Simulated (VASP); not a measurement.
Runs of VASP 6.6.1 on LuBe4. The structure is that of space group Im-3m (No. 229), or close to it. The cells are those of the table. 

```csv
task,cell,k mesh,cutoff (eV),k mesh for the DOS,occupations for the DOS,gap on the mesh (eV),pressure (GPa)
single point,"a = 5.195 Å, angles 109.5°, 5 atoms",6 × 6 × 6,520,-,-,none,(a)
single point,"a = 4.027 Å, angles 109.5°, 5 atoms",6 × 6 × 6,520,-,-,none,64.7
relaxation of cell and atoms,"relaxed from a = 5.195 Å, angles 109.5°, 5 atoms",10 × 10 × 10,600,-,-,-,0.0
relaxation of cell and atoms,"relaxed from a = 4.027 Å, angles 109.5°, 5 atoms",6 × 6 × 6,600,-,-,-,-0.3
```

Alike in all rows: level PBE; potentials or basis VASP PAW PBE potentials, release 64 (Lu, Be); no spin polarisation; smearing gaussian 0.1 eV.

**Question.** Estimate the missing entries.

**Answer.** (a) 0.2.

Caveats: spin-orbit coupling is left out, which moves the levels of the heavy elements; the bands computed are all filled at some k points, so no gap is given (some runs); the relaxation stopped at its first step, so nothing moved (some runs).

A k mesh can miss the band edges, and the runs leave out spin-orbit coupling on Lu.

A gap of «none» marks levels without a gap at the run's occupations.

Wall times with 5 atoms in the input: PBE single point (2 runs), 27 to 51 s each; PBE cell relaxation (2 runs), 97 s to 3.7 min each. They ran on one MPI rank of Intel Xeon Platinum 8259CL (Skylake/Cascade Lake). Launch command: `mpirun -np 1 vasp_std > vasp.out`. Each time covers all that its run computed. The hosts were shared with other jobs, which can slow a run.

Checking the settings:

There is a warning in the output of one of the VASP runs behind these results (LuBe4, PBE, 10×10×10 mesh):

```
Your highest band is occupied at some k-points! Unless you are
performing a calculation for an insulator or semiconductor, without
unoccupied bands, you have included TOO FEW BANDS!! Please increase
the parameter NBANDS in file INCAR to ensure that the highest band
is unoccupied at all k-points. It is always recommended to include
a few unoccupied bands to accelerate the convergence of
molecular-dynamics runs (even for insulators or semiconductors),
since the presence of unoccupied bands improves wavefunction
prediction and helps to suppress 'band-crossings'.
```

With 20 bands the highest one wasn't always empty. A run without an empty band can't tell whether further states should be occupied, and if they should, its results are off.

The run was repeated with this line in the INCAR, and nothing else changed:

```
NBANDS = 28
```

The warning no longer appears.

|  | first run | second run |
| --- | --- | --- |
| relaxed length of the first cell vector (Å) | 5.195 | 5.195 |

Neither relaxation moved away from the input cell, so their agreement says little.

Both runs used VASP 6.6.1, the later one in a build with local bug fixes. The second took 163 s on one core of an Intel Xeon Platinum 8375C, on a shared host.
